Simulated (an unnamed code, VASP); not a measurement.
# Cross-check of GeSe2 between VASP and the unnamed code, part 2 of 2

One calculation is typed for both programs; each brings its own data sets. How far apart do they land? The cell is taken from a series of runs on this material, whose earlier steps may have relaxed, scaled, displaced or heated it; both programs get it as it stands.

VASP 6.6.1 and the unnamed code.

So far: Starting point; the unnamed code: zone-centre phonons, PBE.

### Step 3. VASP: zone-centre phonons, PBE

Level of this step: PBE; plane waves and PAW (Ge_d, Se) (VASP).

The same cell, functional, mesh and smearing now go to VASP, with its own data sets.

Lines of VASP's logs that name or quote its potential files are left out.

INCAR reads:

```
SYSTEM = GeSe2
PREC = Accurate
ENCUT = 500
EDIFF = 1E-08
NELM = 120
ISMEAR = 1
SIGMA = 0.2
LREAL = .FALSE.
ALGO = Normal
GGA = PE
NBANDS = 19
LORBIT = 11
LWAVE = .FALSE.
LCHARG = .FALSE.
ISIF = 2
LDIPOL = .TRUE.
IDIPOL = 3
DIPOL = 0.5 0.5 0.328
LVHAR = .TRUE.
IBRION = 8
LASPH = .TRUE.
GGA_COMPAT = .FALSE.
NELMDL = -8
KPAR = 2
```

POSCAR reads:

```
GeSe2
1.0
    3.5341328992      0.0000000000      0.0000000000
   -1.7670664496      3.1830748259      0.0000000000
    0.0000000000      0.0000000000     30.4600000000
Ge Se
1 2
Direct
    0.3333171166      0.6666342333      0.3282994091
    0.6666747750      0.3333495500      0.3833006299
    0.6666747750      0.3333495500      0.2732981883
```

KPOINTS reads:

```
Automatic mesh
0
Gamma
15 15 1
0 0 0
```

Potentials, in the order of the species: Ge_d and Se (PBE family, release 64).

Launch:

```sh
> mpirun -np 2 vasp_std
```

Numbers of over 12 decimals in the logs are rounded to 6 here.

The program printed:

```text
[banner, memory and clock lines left out]
running    2 mpi-ranks, on    1 nodes
 distrk:  each k-point on    1 cores,    2 groups
 distr:  one band on    1 cores,    1 groups

 POSCAR found type information on POSCAR GeSe
 POSCAR found :  2 types and       3 ions
 LDA part: xc-table for (Slater+PW92), standard interpolation
 POSCAR, INCAR and KPOINTS ok, starting setup
 FFT: planning ... GRIDC
 FFT: planning ... GRID_SOFT
 FFT: planning ... GRID
 WAVECAR not read
 entering main loop
       N       E                     dE             d eps       ncg     rms          rms(c)
DAV:   1     0.178924063860E+03    0.17892E+03   -0.10634E+04  2688   0.116E+03
DAV:   2     0.126628439162E+02   -0.16626E+03   -0.16137E+03  3310   0.228E+02
DAV:   3    -0.103391392175E+02   -0.23002E+02   -0.22858E+02  3216   0.103E+02
DAV:   4    -0.111241040175E+02   -0.78496E+00   -0.78320E+00  3300   0.244E+01
DAV:   5    -0.111579093335E+02   -0.33805E-01   -0.33803E-01  3610   0.473E+00
DAV:   6    -0.111582206182E+02   -0.31128E-03   -0.31128E-03  3463   0.409E-01
DAV:   7    -0.111582395319E+02   -0.18914E-04   -0.18913E-04  3771   0.948E-02
DAV:   8    -0.111582398550E+02   -0.32310E-06   -0.32305E-06  3510   0.104E-02    0.411E+00
DAV:   9    -0.110114808855E+02    0.14676E+00   -0.35457E-01  3526   0.604E+00    0.257E+00
DAV:  10    -0.109944568904E+02    0.17024E-01   -0.11751E-01  2578   0.174E+00    0.345E-01
DAV:  11    -0.109946064792E+02   -0.14959E-03   -0.87874E-03  2904   0.766E-01    0.184E-01
DAV:  12    -0.109946796942E+02   -0.73215E-04   -0.72222E-04  2820   0.174E-01    0.695E-02
DAV:  13    -0.109947438240E+02   -0.64130E-04   -0.24848E-04  2980   0.101E-01    0.254E-02
DAV:  14    -0.109947887340E+02   -0.44910E-04   -0.48831E-05  2570   0.508E-02    0.107E-02
[...]
DAV:  21    -0.109948720109E+02   -0.81952E-06   -0.47107E-09  2754   0.570E-04    0.168E-04
DAV:  22    -0.109948731518E+02   -0.11409E-05   -0.10340E-08  2346   0.434E-04    0.911E-05
DAV:  23    -0.109948735401E+02   -0.38831E-06   -0.18905E-09  2608   0.360E-04    0.102E-04
DAV:  24    -0.109948737490E+02   -0.20890E-06   -0.18378E-09  2484   0.190E-04    0.498E-05
DAV:  25    -0.109948738444E+02   -0.95377E-07    0.14016E-09  2424   0.151E-04    0.426E-05
DAV:  26    -0.109948739255E+02   -0.81077E-07    0.12146E-09  2138   0.965E-05    0.170E-05
DAV:  27    -0.109948739408E+02   -0.15367E-07    0.17929E-09  2219   0.611E-05    0.101E-05
DAV:  28    -0.109948739444E+02   -0.36048E-08    0.18727E-09  1903   0.393E-05
   1 F= -.10994874E+02 E0= -.10997282E+02  d E =0.722558E-02
 Linear response reoptimize wavefunctions to high precision
DAV:   1    -0.109948739454E+02   -0.98407E-09    0.18862E-09  1913   0.266E-05
DAV:   2    -0.109948739454E+02   -0.90949E-11    0.18932E-09  1627   0.168E-05
DAV:   3    -0.109948739454E+02    0.18190E-11    0.18983E-09  1417   0.128E-05
 Linear response DOF=           6
 Linear response progress:
  Degree of freedom:   1/  6
       N       E                     dE             d eps       ncg     rms          rms(c)
RMM:   1    -0.183534054049E+00   -0.18353E+00    0.64987E+00  4869   0.533E+01
RMM:   2    -0.189447126003E+00   -0.59131E-02   -0.10195E-02  8002   0.738E-01    0.524E-02
RMM:   3    -0.189377455546E+00    0.69670E-04   -0.63557E-04  8440   0.218E-01    0.322E-02
RMM:   4    -0.189098243150E+00    0.27921E-03   -0.83321E-05  8529   0.919E-02    0.328E-03
RMM:   5    -0.189101200981E+00   -0.29578E-05   -0.13299E-05  9131   0.353E-02    0.176E-03
RMM:   6    -0.189112505957E+00   -0.11305E-04   -0.22011E-06  9281   0.139E-02    0.566E-04
RMM:   7    -0.189116511907E+00   -0.40060E-05   -0.47523E-07  9282   0.521E-03    0.236E-04
RMM:   8    -0.189117062539E+00   -0.55063E-06   -0.42165E-07  9266   0.234E-03    0.439E-05
RMM:   9    -0.189117493707E+00   -0.43117E-06   -0.33201E-07  9580   0.968E-04    0.243E-05
RMM:  10    -0.189117523342E+00   -0.29635E-07   -0.20358E-07  9426   0.465E-04    0.851E-06
RMM:  11    -0.189117645064E+00   -0.12172E-06   -0.17745E-07  9747   0.223E-04    0.383E-06
RMM:  12    -0.189117683331E+00   -0.38267E-07   -0.97674E-08  9859   0.115E-04    0.117E-06
RMM:  13    -0.189117699781E+00   -0.16450E-07   -0.68074E-08  9396   0.614E-05    0.344E-07
RMM:  14    -0.189117696830E+00    0.29509E-08   -0.40909E-08  7865   0.349E-05    0.622E-07
 first order change of Fermi-energy   0.15914E-04
 force on displaced ion       1 direction 1 :  -2.939   0.000   0.000
 Linear response progress:
  Degree of freedom:   2/  6
       N       E                     dE             d eps       ncg     rms          rms(c)
RMM:   1    -0.183966778139E+00   -0.18397E+00    0.64282E+00  2755   0.532E+01
RMM:   2    -0.189939446779E+00   -0.59727E-02   -0.10402E-02  4525   0.744E-01    0.524E-02
RMM:   3    -0.189869827791E+00    0.69619E-04   -0.65416E-04  4719   0.220E-01    0.322E-02
RMM:   4    -0.189596400063E+00    0.27343E-03   -0.85134E-05  4901   0.937E-02    0.358E-03
RMM:   5    -0.189596619591E+00   -0.21953E-06   -0.13801E-05  5212   0.364E-02    0.185E-03
RMM:   6    -0.189607056434E+00   -0.10437E-04   -0.18509E-06  5233   0.145E-02    0.666E-04
RMM:   7    -0.189611631561E+00   -0.45751E-05   -0.29335E-07  5271   0.577E-03    0.254E-04
RMM:   8    -0.189611995331E+00   -0.36377E-06   -0.68716E-08  5080   0.261E-03    0.115E-04
[...]
RMM:  13    -0.205432800077E+00    0.52810E-06    0.22317E-06  5330   0.171E-03    0.668E-04
RMM:  14    -0.205429971681E+00    0.28284E-05    0.61423E-07  5198   0.153E-03    0.452E-04
[...]
RMM:  19    -0.205425879317E+00    0.49499E-06    0.38105E-09  5205   0.909E-05    0.275E-05
RMM:  20    -0.205425695162E+00    0.18416E-06    0.21198E-08  5285   0.534E-05    0.503E-06
RMM:  21    -0.205425614889E+00    0.80273E-07    0.29500E-08  5283   0.368E-05    0.684E-06
RMM:  22    -0.205425626345E+00   -0.11456E-07    0.27801E-08  5408   0.188E-05    0.610E-06
RMM:  23    -0.205425679939E+00   -0.53594E-07    0.94604E-09  4883   0.150E-05    0.151E-06
RMM:  24    -0.205425697103E+00   -0.17165E-07    0.12018E-08  5223   0.813E-06    0.198E-06
RMM:  25    -0.205425715161E+00   -0.18057E-07    0.18770E-09  4725   0.546E-06    0.915E-07
RMM:  26    -0.205425722113E+00   -0.69523E-08   -0.10944E-10  4438   0.372E-06    0.234E-07
 first order change of Fermi-energy   0.43440E+00
 force on displaced ion       1 direction 3 :   0.000  -0.037   4.538
 Linear response progress:
  Degree of freedom:   4/  6
       N       E                     dE             d eps       ncg     rms          rms(c)
RMM:   1    -0.744801769022E-01   -0.74480E-01    0.47078E-02  9587   0.127E+00
RMM:   2    -0.744244395712E-01    0.55737E-04   -0.37116E-03  7497   0.322E-01    0.903E-02
RMM:   3    -0.746556148480E-01   -0.23118E-03   -0.16354E-04  7703   0.734E-02    0.474E-02
RMM:   4    -0.749739825391E-01   -0.31837E-03   -0.55829E-05  8532   0.432E-02    0.674E-03
RMM:   5    -0.749793243834E-01   -0.53418E-05   -0.21902E-06  8784   0.918E-03    0.244E-03
RMM:   6    -0.749784859949E-01    0.83839E-06   -0.27455E-07  8662   0.293E-03    0.141E-03
RMM:   7    -0.749793076842E-01   -0.82169E-06   -0.80526E-08  8689   0.116E-03    0.733E-04
RMM:   8    -0.749843933265E-01   -0.50856E-05   -0.17507E-07  8810   0.769E-04    0.121E-04
RMM:   9    -0.749850133137E-01   -0.61999E-06   -0.88624E-08  9255   0.194E-04    0.521E-05
RMM:  10    -0.749848793183E-01    0.13400E-06   -0.20408E-09  8777   0.988E-05    0.108E-05
RMM:  11    -0.749849561213E-01   -0.76803E-07   -0.24461E-08  9389   0.256E-05    0.584E-06
RMM:  12    -0.749850093410E-01   -0.53220E-07    0.18650E-09  8737   0.121E-05    0.101E-06
RMM:  13    -0.749850108357E-01   -0.14947E-08    0.46689E-10  7821   0.268E-06    0.405E-07
 first order change of Fermi-energy  -0.76690E-04
 force on displaced ion       2 direction 1 :   0.705   0.008   0.000
 Linear response progress:
  Degree of freedom:   5/  6
       N       E                     dE             d eps       ncg     rms          rms(c)
RMM:   1    -0.756726382143E-01   -0.75673E-01    0.48315E-02  5427   0.127E+00
RMM:   2    -0.755596541888E-01    0.11298E-03   -0.38732E-03  4279   0.324E-01    0.917E-02
RMM:   3    -0.757845924131E-01   -0.22494E-03   -0.15909E-04  4464   0.717E-02    0.481E-02
RMM:   4    -0.760909555905E-01   -0.30636E-03   -0.69304E-05  4866   0.428E-02    0.192E-02
RMM:   5    -0.761013437168E-01   -0.10388E-04   -0.78461E-06  4845   0.140E-02    0.552E-03
RMM:   6    -0.761054188395E-01   -0.40751E-05   -0.11055E-06  4913   0.647E-03    0.123E-03
RMM:   7    -0.761083472608E-01   -0.29284E-05   -0.65293E-08  5025   0.152E-03    0.519E-04
RMM:   8    -0.761133832281E-01   -0.50360E-05   -0.43774E-08  4906   0.767E-04    0.926E-05
RMM:   9    -0.761137738111E-01   -0.39058E-06   -0.17921E-09  4979   0.226E-04    0.360E-05
RMM:  10    -0.761136544956E-01    0.11932E-06   -0.78695E-09  4942   0.102E-04    0.114E-05
RMM:  11    -0.761137204830E-01   -0.65987E-07   -0.12100E-08  5100   0.398E-05    0.756E-06
RMM:  12    -0.761137849297E-01   -0.64447E-07    0.57594E-09  5096   0.340E-05    0.404E-06
RMM:  13    -0.761137871938E-01   -0.22641E-08    0.14753E-08  5169   0.204E-05    0.311E-06
 first order change of Fermi-energy   0.36799E-01
 force on displaced ion       2 direction 2 :   0.000   0.958   0.189
 Linear response progress:
  Degree of freedom:   6/  6
       N       E                     dE             d eps       ncg     rms          rms(c)
RMM:   1    -0.141154037317E+00   -0.14115E+00   -0.30783E-02  5585   0.170E+00
RMM:   2    -0.117981498943E+00    0.23173E-01   -0.14505E-02  4872   0.572E-01    0.292E-01
RMM:   3    -0.121666474871E+00   -0.36850E-02   -0.16958E-02  4880   0.391E-01    0.400E-01
[... 17 lines left out ...]
RMM:  21    -0.111569992971E+00   -0.51281E-07    0.22316E-09  4773   0.798E-06    0.802E-07
RMM:  22    -0.111570038793E+00   -0.45822E-07    0.13895E-09  4576   0.441E-06    0.423E-07
RMM:  23    -0.111570073373E+00   -0.34580E-07    0.17338E-09  4575   0.300E-06    0.145E-07
RMM:  24    -0.111570078146E+00   -0.47734E-08    0.30363E-09  2713   0.117E-06    0.771E-08
 first order change of Fermi-energy   0.21551E+00
 force on displaced ion       2 direction 3 :   0.000   0.172  -8.490
 Linear response finished
```

Parts of OUTCAR (step 3):

```text
ion  position               nearest neighbor table
   1  0.333  0.667  0.328-   2 2.66   3 2.66   2 2.66   3 2.66   2 2.70   3 2.70
   2  0.667  0.333  0.383-   1 2.66   1 2.66   1 2.70
   3  0.667  0.333  0.273-   1 2.66   1 2.66   1 2.70

  LATTYP: Found a base centered orthorhombic cell.
 ALAT       =     3.5341328992
 B/A-ratio  =     1.8013328399
 C/A-ratio  =     8.6188043486

 Subroutine GETGRP returns: Found  4 space group operations
 (whereof  2 operations were pure point group operations)

The static configuration has the point symmetry C_1h.
 The point group associated with its full space group is C_2v.

 Found     64 irreducible k-points:

   k-points           NKPTS =     64   k-points in BZ     NKDIM =     64   number of bands    NBANDS=     19

   dimension x,y,z NGX =    28 NGY =   28 NGZ =  224
   dimension x,y,z NGXF=    56 NGYF=   56 NGZF=  448

   ENCUT  =  500.0 eV  36.75 Ry    6.06 a.u.   6.44  6.64 55.54*2*pi/ulx,y,z

   NELECT =      26.0000    total number of electrons

 k-points in reciprocal lattice and weights: Automatic mesh
   0.00000000  0.00000000  0.00000000       0.004
   0.06666667  0.00000000  0.00000000       0.018
   0.13333333  0.00000000  0.00000000       0.018
   0.20000000  0.00000000  0.00000000       0.018
   0.26666667  0.00000000  0.00000000       0.018
   0.33333333  0.00000000  0.00000000       0.018
   0.40000000  0.00000000  0.00000000       0.018
   0.46666667  0.00000000  0.00000000       0.018
   0.00000000  0.06666667  0.00000000       0.009
[...]
0.00000000  0.46666667  0.00000000       0.009
   0.06666667  0.46666667  0.00000000       0.009

 dipolmoment           0.000000      0.000000     -0.000000 electrons x Angstroem

 average (electrostatic) potential at core
       1 -83.3443       2 -61.8240       3 -61.8240

  Total       -0.5493178     -1.6176034      0.0320581      0.0000000      0.0000000      0.0000000
  in kB       -2.5684708     -7.5635035      0.1498957      0.0000000      0.0000000      0.0000000
  external PRESSURE =      -3.3273596 kB  Pullay stress =       0.0000000 kB

  energy-cutoff  :      500.00
  volume of cell :      342.66
      direct lattice vectors                 reciprocal lattice vectors
     3.534132899  0.000000000  0.000000000     0.282954837  0.157080819  0.000000000
    -1.767066450  3.183074826  0.000000000     0.000000000  0.314161638  0.000000000
     0.000000000  0.000000000 30.460000000     0.000000000  0.000000000  0.032829941

 POSITION                                       TOTAL-FORCE (eV/Angst)
 -----------------------------------------------------------------------------------
     -0.00000      2.12195     10.00000         0.000000      0.000967      0.000000
      1.76707      1.06108     11.67534        -0.000000     -0.000484      0.014631
      1.76707      1.06108      8.32466        -0.000000     -0.000484     -0.014631
 -----------------------------------------------------------------------------------
    total drift:                               -0.000002     -0.000301     -0.000174

 Eigenvectors and eigenvalues of the dynamical matrix
 ----------------------------------------------------

   1 f  =    5.583455 THz    35.081883 2PiTHz  186.244013 cm-1    23.091304 meV
             X         Y         Z           dx          dy          dz
     -0.000000  2.121947 10.000000     0.000000   -0.055545   -0.000000
      1.767066  1.061077 11.675337    -0.000000    0.027042   -0.705497
      1.767066  1.061077  8.324663    -0.000000    0.027042    0.705497

   2 f  =    4.933651 THz    30.999044 2PiTHz  164.568884 cm-1    20.403932 meV
             X         Y         Z           dx          dy          dz
     -0.000000  2.121947 10.000000     0.000000    0.000000    0.259857
      1.767066  1.061077 11.675337    -0.000000    0.011250   -0.682723
      1.767066  1.061077  8.324663    -0.000000   -0.011250   -0.682723

   3 f  =    3.805336 THz    23.909631 2PiTHz  126.932343 cm-1    15.737598 meV
             X         Y         Z           dx          dy          dz
     -0.000000  2.121947 10.000000    -0.826542    0.000000   -0.000000
      1.767066  1.061077 11.675337     0.398013   -0.000000   -0.000000
      1.767066  1.061077  8.324663     0.398013   -0.000000   -0.000000

   4 f  =    3.435277 THz    21.584484 2PiTHz  114.588517 cm-1    14.207159 meV
             X         Y         Z           dx          dy          dz
     -0.000000  2.121947 10.000000     0.000000    0.825300   -0.000000
      1.767066  1.061077 11.675337    -0.000000   -0.396442   -0.047684
      1.767066  1.061077  8.324663    -0.000000   -0.396442    0.047684

   5 f/i=    0.003983 THz     0.025029 2PiTHz    0.132872 cm-1     0.016474 meV
             X         Y         Z           dx          dy          dz
     -0.000000  2.121947 10.000000     0.000000   -0.561957   -0.000000
      1.767066  1.061077 11.675337     0.000000   -0.584895   -0.000298
      1.767066  1.061077  8.324663     0.000000   -0.584895    0.000298

   6 f/i=    0.007607 THz     0.047795 2PiTHz    0.253738 cm-1     0.031460 meV
             X         Y         Z           dx          dy          dz
     -0.000000  2.121947 10.000000     0.562875    0.000000   -0.000000
      1.767066  1.061077 11.675337     0.584453    0.000000    0.000000
      1.767066  1.061077  8.324663     0.584453    0.000000   -0.000000

   7 f/i=    2.992177 THz    18.800401 2PiTHz   99.808273 cm-1    12.374643 meV
             X         Y         Z           dx          dy          dz
     -0.000000  2.121947 10.000000    -0.000000    0.000000    0.000000
      1.767066  1.061077 11.675337     0.707107    0.000000    0.000000
      1.767066  1.061077  8.324663    -0.707107    0.000000    0.000000

   8 f/i=    3.107084 THz    19.522383 2PiTHz  103.641161 cm-1    12.849860 meV
             X         Y         Z           dx          dy          dz
     -0.000000  2.121947 10.000000    -0.000000   -0.000000   -0.060515
      1.767066  1.061077 11.675337     0.000000   -0.705431   -0.023140
      1.767066  1.061077  8.324663    -0.000000    0.705431   -0.023140

   9 f/i=    4.263600 THz    26.788988 2PiTHz  142.218383 cm-1    17.632824 meV
             X         Y         Z           dx          dy          dz
     -0.000000  2.121947 10.000000    -0.000000    0.000000   -0.963749
      1.767066  1.061077 11.675337     0.000000    0.047328   -0.182630
      1.767066  1.061077  8.324663    -0.000000   -0.047328   -0.182630

 ELASTIC MODULI CONTR FROM IONIC RELAXATION (kBar)
 Direction    XX          YY          ZZ          XY          YZ          ZX
 --------------------------------------------------------------------------------
 XX         -59.3314    -51.8466   -161.2541      0.0000      0.0000      0.0000
 YY         -51.8466    -45.3069   -140.8499      0.0000      0.0000      0.0000
 ZZ        -161.2541   -140.8499   -442.4623      0.0000     -0.0000      0.0000
 XY           0.0000      0.0000      0.0000     -0.0033     -0.0000      0.0000
 YZ           0.0000      0.0000     -0.0000     -0.0000     -0.0389     -0.0000
 ZX           0.0000      0.0000      0.0000      0.0000     -0.0000      0.0000
 --------------------------------------------------------------------------------

 vacuum level on the upper side and lower side of the slab         1.938         1.938
```

Energies printed during the response cycles are not total energies of the cell.

### Step 4. Side by side

Known differences besides the potentials themselves: the unnamed code cuts the interaction across the vacuum, VASP repeats the sheet with a dipole correction (LDIPOL); the data sets hold 46 valence electrons in the unnamed code (on its PAW soft_1 files) and 26 in VASP; the cutoff is 420 eV in the unnamed code and 500 eV in VASP. Total energies have different zeros and are not compared.

The two programs side by side:

| quantity | unnamed code | VASP | difference |
| --- | --- | --- | --- |
| frequency 3 of the sorted lists (cm⁻¹) | 0.0 | -99.8 | +99.8 |

That frequency is where the two lists differ most. Here are all the zone-centre modes by rising frequency (cm⁻¹; imaginary ones negative). Three are rigid translations and should lie at zero:

| program | modes |
| --- | --- |
| unnamed code | -103.7, -99.6, 0.0, 0.0, 0.0, 114.4, 127.0, 171.1, 185.7 |
| VASP | -142.2, -103.6, -99.8, -0.3, -0.1, 114.6, 126.9, 164.6, 186.2 |

Not compared: the zone-centre modes one by one (VASP has an acoustic mode far from zero). Where the cell holds vacuum, a pressure given here is an average over it and none of the material.

### Step 5. Results

```json
{"difference in frequency 3 of the sorted lists (zone-centre phonons, PBE)": "100 cm⁻¹"}
```

**Reading.** The difference in frequency 3 of the sorted lists is 100 cm⁻¹ (zone-centre phonons, PBE). The data sets hold unlike numbers of valence electrons (46 in the unnamed code and 26 in VASP), so part of the differences may come from the potentials. What causes the difference of the zone-centre phonons, PBE pair stays open here. Such differences can come from data sets, numerical settings and the points named under the comparisons, not from the functional's error against experiment.

### Going back: the dipole correction in a response run

The input of VASP's phonon run in step 3 combines linear response (IBRION = 8) with the dipole correction (LDIPOL). VASP doesn't warn of that, but in this version the combination can spoil the modes that move atoms along the normal. The modes show it: a free slab can be moved in any direction at no cost, so three of them must be zero, yet only two lie within 10 cm⁻¹ of zero.

The rerun leaves the dipole correction out. Changes to INCAR:

```diff
-LDIPOL = .TRUE.
-IDIPOL = 3
-DIPOL = 0.5 0.5 0.328
-LVHAR = .TRUE.
-KPAR = 2
+KPAR = 16
```

KPAR shares the k points among the ranks. Before and after:

| run | LDIPOL |
| --- | --- |
| first run | on |
| rerun | off |
| finite displacements | on |

The modes in cm⁻¹, with imaginary ones negative and each column sorted, so that a row need not be the same vibration throughout:

| no. | first run | rerun | finite displacements | unnamed code, unchanged |
| --- | --- | --- | --- | --- |
| 1 | -142.2 | -103.9 | -103.9 | -103.7 |
| 2 | -103.6 | -99.8 | -99.9 | -99.6 |
| 3 | -99.8 | -0.3 | -0.2 | 0.0 |
| 4 | -0.3 | -0.2 | -0.1 | 0.0 |
| 5 | -0.1 | -0.1 | 0.0 | 0.0 |
| 6 | 114.6 | 114.6 | 114.8 | 114.4 |
| 7 | 126.9 | 126.9 | 127.5 | 127.0 |
| 8 | 164.6 | 171.0 | 171.5 | 171.1 |
| 9 | 186.2 | 186.1 | 186.1 | 185.7 |

Finite displacements (IBRION = 6) are an independent check, and do work with the dipole correction. Row by row, the rerun and that check differ by at most 0.6 cm⁻¹. The first run was on 2 MPI ranks of Intel Xeon Platinum 8259CL at 2.50GHz (Skylake/Cascade Lake), shared host. The new runs used another build of VASP 6.6.1, on 16 MPI ranks of AMD EPYC (Zen 3) in a virtual machine, shared host.

Row by row, the first run and the rerun differ most at no. 1 (-142.2 against -103.9 cm⁻¹), no. 3 (-99.8 against -0.3 cm⁻¹) and no. 8 (164.6 against 171.0 cm⁻¹). Row by row, the rerun and the unnamed code differ by at most 0.5 cm⁻¹. The new values replace the first ones. The other numbers above are still those of the first settings.

[Lines on the potential files, build, host, timing and source positions are cut from VASP's logs without a mark.]

[Logs are printed without paths, hosts, clocks, repeated set-up lines and the standing remarks that a program may print on its own settings, such as how far it seeks lower states.]

[Hosts, paths, dates, database ids (printed as entryN), source tags and the programs' standing remarks are cut or masked in the printed files.]

[VASP runs that did not converge can be left out without a line of their own.]
